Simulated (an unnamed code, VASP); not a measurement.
Two plane-wave programs on MgO

```
CELL_PARAMETERS angstrom
0.08007 2.13515 2.13515
2.13515 0.08007 2.13515
2.21522 2.21522 0.00000
ATOMIC_POSITIONS crystal
Mg 0.00000 0.00000 0.00000
O 0.50000 0.50000 0.50000
```

Change from the starting cell: strain +0.0750 x Voigt [0, 0, 0, 0, 0, 1], atoms carried along.

Alike in both runs: task single point; functional LDA; k mesh 10 × 10 × 10; occupations gaussian, width 0.05 eV; no spin polarisation.

|  | VASP | unnamed code |
| --- | --- | --- |
| version | VASP 6.6.1 | unnamed code |
| potentials or method | VASP PAW LDA potentials, release 64 (Mg_sv, O), cutoff 600 eV | scalar-relativistic, plane waves, PAW |
| valence electrons in the cell | 16 | 16 |

```csv
,VASP,unnamed code,unnamed code less VASP
gap on the k mesh at the Fermi level (eV),3.94,3.92,-0.022
least direct gap on the mesh (eV),3.94,3.92,-0.022
```

LDA's correlation is that of Perdew and Zunger in VASP and of Perdew and Wang (1992) in the unnamed code.

Noted on VASP's run: the cutoff is short for stress, so the pressure is rough.

A closer look at the VASP input:

There is a fault in the input of the VASP run above. ENCUT = 600 eV leaves little margin over the default cutoff (ENMAX) of the Mg_sv potential. An incomplete basis shows most in the stress, where it acts as a false pressure (Pulay stress), and so also in a relaxed cell. The usual choice for stresses is about 1.3 times the largest ENMAX.

So the calculation was run again with this line in the INCAR, all else as before:

```
ENCUT = 650
```

|  | first run | second run |
| --- | --- | --- |
| pressure (GPa) | -11.21 | -11.56 |
| gap on the k mesh (eV) | 3.94 | 3.94 |

With the change the pressure falls by 0.35 GPa. As far as this setting goes, the second run's values are the better ones. The other settings and the input cell are as before, and weren't tested.

Both runs used VASP 6.6.1, the later one in a build with local bug fixes that don't change this comparison.

The VASP run was started with:

```sh
cat potpaw_LDA.64/Mg_sv/POTCAR potpaw_LDA.64/O/POTCAR > POTCAR
mpirun -np 1 vasp_std > vasp.out
```
